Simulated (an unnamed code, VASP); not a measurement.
# KTaO3: VASP beside the unnamed code, part 3 of 3

Wanted: the spread between two codes on one cell, functional and k mesh. The cell is taken from a series of VASP runs on this material, whose earlier steps may have relaxed, scaled or displaced it; both programs get it as it stands. Valence electrons are named where the data sets of a main pair hold unlike numbers.

VASP 6.6.1 and the unnamed code.

So far. Step 2 (unnamed code: elastic constants, PBE): The run ends at a pressure of -3.25 GPa.

## 5. The unnamed code: elastic constants, r2SCAN

Level of this step: the unnamed code beside VASP: Kohn-Sham DFT, plane waves, r2SCAN (unnamed code).

Elastic constants are differences of stresses under small strains, so they test the stress and the mesh. The cell compared in this pair holds 64.77 Å³, against 66.36 Å³ for the pair before.

The cell is taken from a series of VASP runs on this material, whose earlier steps may have relaxed, scaled or displaced it; both programs get it as it stands.

input.yaml

```yaml
crystal:
  lattice:
    - [4.0159849992, 0.0, 0.0]
    - [0.0, 4.0159849992, 0.0]
    - [0.0, 0.0, 4.0159849992]
  atoms:
    - { symbol: Ta, position: [0.0, 0.0, 0.0] }
    - { symbol: K, position: [0.5, 0.5, 0.5] }
    - { symbol: O, position: [0.0, 0.0, 0.5] }
    - { symbol: O, position: [0.0, 0.5, 0.0] }
    - { symbol: O, position: [0.5, 0.0, 0.0] }
hamiltonian:
  xc: r2scan
  pseudopotentials: { kind: paw }
kpoints:
  mp_grid: { grid: [6, 6, 6] }
scf:
  occupations: { method: gaussian, width: 0.03 }
elastic:
  mode: relaxed_ion
  stencil: two_point
output:
  forces: true
  stress: true
```

Launch:

```
$ dft run input.yaml --threads 4 --pin off --max-ram 9216MiB --backend cpu --events-out ev --progress --plain --runs-dir out
```

Numbers of over 12 decimals in the logs are rounded to 6 here.

The program printed:

```text
[...]
Crystal: 5 atoms, lattice volume = 64.770 Å³
Basis set: ecut = 500 eV, 1647 PW (Γ), exchange–correlation on 120×120×120 points (64 copies of the dense FFT grid, shifted against one another)
Bands: 25, of which v1, the nominal top of the filled ones, is band 20 counted from 1 (19 counted from 0)
Symmetry: 48 space group operations
[...]
k-points: 20 of 216
[...]
2.000e-3       4.7156      -13199.3671284       7   16920   1665   relax 0 steps, max|allowed force component| 5.08e-29 eV/Å
[...]
δ    σ_23 (GPa)             F (eV)   n_scf  n_hpsi   n_pw
    -2.000e-3      -0.2119      -13199.3705154       9   27334   1662   relax 0 steps, max|allowed force component| 5.21e-30 eV/Å
     2.000e-3       0.2119      -13199.3705154       6   21065   1662   relax 0 steps, max|allowed force component| 1.90e-30 eV/Å
[key lines of the parts left out:]
SCF converged after 2 iterations
Free energy (F): -13199.370604 eV
Fermi energy:    9.404569 eV
P = ⅓ Tr σ = -3.8745 GPa (-38.745 kbar)
```

It took 6.5 s on 4 threads of Intel Xeon 6975P-C (Granite Rapids), shared host; peak memory 0.6 GiB.

The run ends at a pressure of -3.87 GPa.

## 6. VASP: elastic constants, r2SCAN

The same cell, functional, mesh and smearing now go to VASP, with its own data sets.

INCAR

```
SYSTEM = KTaO3
PREC = Accurate
ENCUT = 800
EDIFF = 1E-07
NELM = 100
ISMEAR = 0
SIGMA = 0.03
LREAL = .FALSE.
ALGO = Normal
METAGGA = R2SCAN
LASPH = .TRUE.
NBANDS = 25
LORBIT = 11
LWAVE = .FALSE.
LCHARG = .FALSE.
KPAR = 4
IBRION = 6
NFREE = 2
POTIM = 0.015
ISIF = 3
NSW = 1
```

POSCAR

```
KTaO3
1.0
    4.0159849992      0.0000000000      0.0000000000
    0.0000000000      4.0159849992      0.0000000000
    0.0000000000      0.0000000000      4.0159849992
Ta K O
1 1 3
Direct
    0.0000000000      0.0000000000      0.0000000000
    0.5000000000      0.5000000000      0.5000000000
    0.0000000000      0.0000000000      0.5000000000
    0.0000000000      0.5000000000      0.0000000000
    0.5000000000      0.0000000000      0.0000000000
```

KPOINTS

```
Automatic mesh
0
Gamma
6 6 6
0 0 0
```

PAW data sets: Ta_pv, K_sv and O (PBE family, release 64).

Launch:

```
$ mpirun -np 4 vasp_std
```

The program printed:

```text
[banner, memory and clock lines left out]
running    4 mpi-ranks, on    1 nodes
[...]
|                                                                             |
|               ----> ADVICE to this user running VASP <----                  |
|                                                                             |
|     You enforced a specific xc type in the INCAR file but a different       |
|     [... a line on the potential file left out ...]
|     I HOPE YOU KNOW WHAT YOU ARE DOING!                                     |
|                                                                             |

 LDA part: xc-table for (None), standard interpolation
 POSCAR, INCAR and KPOINTS ok, starting setup
[...]
entering main loop
       N       E                     dE             d eps       ncg     rms          rms(c)
DAV:   1     0.373565918256E+03    0.37357E+03   -0.27005E+04  1000   0.217E+03
DAV:   2    -0.799201283832E+02   -0.45349E+03   -0.44015E+03  1198   0.529E+02
DAV:   3    -0.105998065331E+03   -0.26078E+02   -0.25970E+02  1302   0.119E+02
DAV:   4    -0.107221754354E+03   -0.12237E+01   -0.12218E+01  1832   0.164E+01
[...]
DAV:  14    -0.871814321766E+02    0.99924E-06   -0.20980E-06  1344   0.899E-03    0.199E-03
DAV:  15    -0.871814320494E+02    0.12715E-06   -0.22818E-07  1156   0.295E-03    0.116E-03
DAV:  16    -0.871814320510E+02   -0.16048E-08   -0.23480E-08   914   0.130E-03
   1 F= -.87181432E+02 E0= -.87181432E+02  d E =-.779640E-39
[... from here on, the cycles between the ionic steps are left out ...]
   2 F= -.87144153E+02 E0= -.87144153E+02  d E =-.203288E-27
  12 F= -.87176592E+02 E0= -.87176592E+02  d E =-.525974E-20
  13 F= -.87176592E+02 E0= -.87176592E+02  d E =-.525167E-20
  14 F= -.87181374E+02 E0= -.87181374E+02  d E =-.276703E-21
  15 F= -.87181373E+02 E0= -.87181373E+02  d E =-.268983E-21
  16 F= -.87180973E+02 E0= -.87180973E+02  d E =-.684332E-21
  17 F= -.87180973E+02 E0= -.87180973E+02  d E =-.684804E-21
  18 F= -.87180852E+02 E0= -.87180852E+02  d E =-.764669E-21
  19 F= -.87180852E+02 E0= -.87180852E+02  d E =-.765973E-21
  20 F= -.87180370E+02 E0= -.87180370E+02  d E =-.323442E-21
  21 F= -.87180370E+02 E0= -.87180370E+02  d E =-.330518E-21
 Finite differences progress:
  Degree of freedom:  10/ 10
  Displacement:        2/  2
  Total:              20/ 20
```

Hardware: 4 MPI ranks of AMD EPYC 9R45 (Zen 5), shared host.

Parts of OUTCAR (step 6):

```text
[... 1 part as in an earlier step ...]

[... 1 further part left out ...]
[key lines of the parts left out:]
E-fermi :   1.4668
```

The PAW data sets were made with PBE, which is usual practice but a small mismatch for other functionals.

Levels, forces or a CONTCAR printed for this step are those of its last displaced cell, not of the structure at rest.

## 7. Comparison

What differs besides the data sets and the points named for the pairs above, as far as they apply: VASP keeps PBE cores, the unnamed code makes them for the functional; the data sets hold 40 valence electrons in the unnamed code (on its default PAW (the set named soft_2) files) and 38 in VASP; the cutoff is 500 eV in the unnamed code and 800 eV in VASP. Total energies have different zeros and are not compared.

Both answers:

| quantity | unnamed code | VASP | difference |
| --- | --- | --- | --- |
| C11 (GPa) | 425.2 | 438.8 | -3.10 % |
| C22 (GPa) | 425.2 | 438.8 | -3.10 % |
| C33 (GPa) | 425.2 | 438.8 | -3.10 % |
| C12 (GPa) | 75.2 | 81.3 | -7.54 % |
| C13 (GPa) | 75.2 | 81.3 | -7.54 % |
| C23 (GPa) | 75.2 | 81.3 | -7.54 % |
| C44 (GPa) | 106.0 | 106.7 | -0.68 % |
| C55 (GPa) | 106.0 | 106.7 | -0.68 % |
| C66 (GPa) | 106.0 | 106.7 | -0.68 % |

## 8. Summary of results

| Item | Value |
| --- | --- |
| difference in C12 (elastic constants, PBE) | -5.9 % |
| difference in C12 (elastic constants, r2SCAN) | -7.5 % |

The difference in C12 is -7.5 % (elastic constants, r2SCAN), beyond the 5 % picked in this series as the mark of a large difference. The data sets hold unlike numbers of valence electrons (40 in the unnamed code and 38 in VASP), so part of the differences may come from the potentials. How closely two codes agree says nothing of how well the functional describes the real material.

## Correction: elastic constants of a cell under stress

The cell of VASP's elastic run of KTaO3 at r2SCAN isn't at equilibrium: it stands at a pressure of -3.1 GPa. IBRION = 6 differentiates the stress times the volume, which gives the slope of stress against strain only at zero stress. Otherwise the constants that change the volume, C11 to C33, come out too low in a compressed cell and too high in a stretched one, each by about the size of the stress along its axis, and VASP doesn't warn of it.

The slopes can be measured directly. The cell is stretched and compressed by 1 % along x, y and z, the atoms are relaxed in each of the six cells, and the stresses are differenced. Six more cells at 0.5 % test the step. Changes to INCAR:

```diff
-KPAR = 4
+KPAR = 8
-IBRION = 6
+IBRION = 2
-NFREE = 2
-POTIM = 0.015
-ISIF = 3
+ISIF = 2
-NSW = 1
+NSW = 40
+EDIFFG = -0.002
```

KPAR shares the k points among the ranks. The first run was on 4 MPI ranks of AMD EPYC 9R45 (Zen 5), shared host. The new runs used another build of VASP 6.6.1, on 8 MPI ranks of AMD EPYC (Zen 3) in a virtual machine, shared host. In GPa, with Cij and Cji averaged:

| constant | first run | from ±1 % | from ±0.5 % | unnamed code |
| --- | --- | --- | --- | --- |
| C11 | 438.8 | 434.0 | 433.5 | 425.2 |
| C12 | 81.3 | 77.9 | 77.9 | 75.2 |
| mean of the nine (Voigt bulk modulus) | 200.5 | 196.6 | 196.4 | 191.9 |

Halving the strain moves no constant by more than 0.6 GPa. On average the direct constants lie 3.9 GPa below the first ones, where the pressure alone would put them 3.1 GPa below. The unnamed code's mean less VASP's goes from -8.6 to -4.7 GPa. The shear constants weren't repeated. Relaxing the cell to zero stress before an elastic run avoids the question.

[Lines on the potential files, build, host, timing and source positions are cut from VASP's logs without a mark.]

[Logs are printed without paths, hosts, clocks, repeated set-up lines and the standing remarks that a program may print on its own settings, such as how far it seeks lower states.]

[Hosts, paths, dates, database ids (printed as entryN), source tags and the programs' standing remarks are cut or masked in the printed files.]

[VASP runs that did not converge can be left out without a line of their own.]
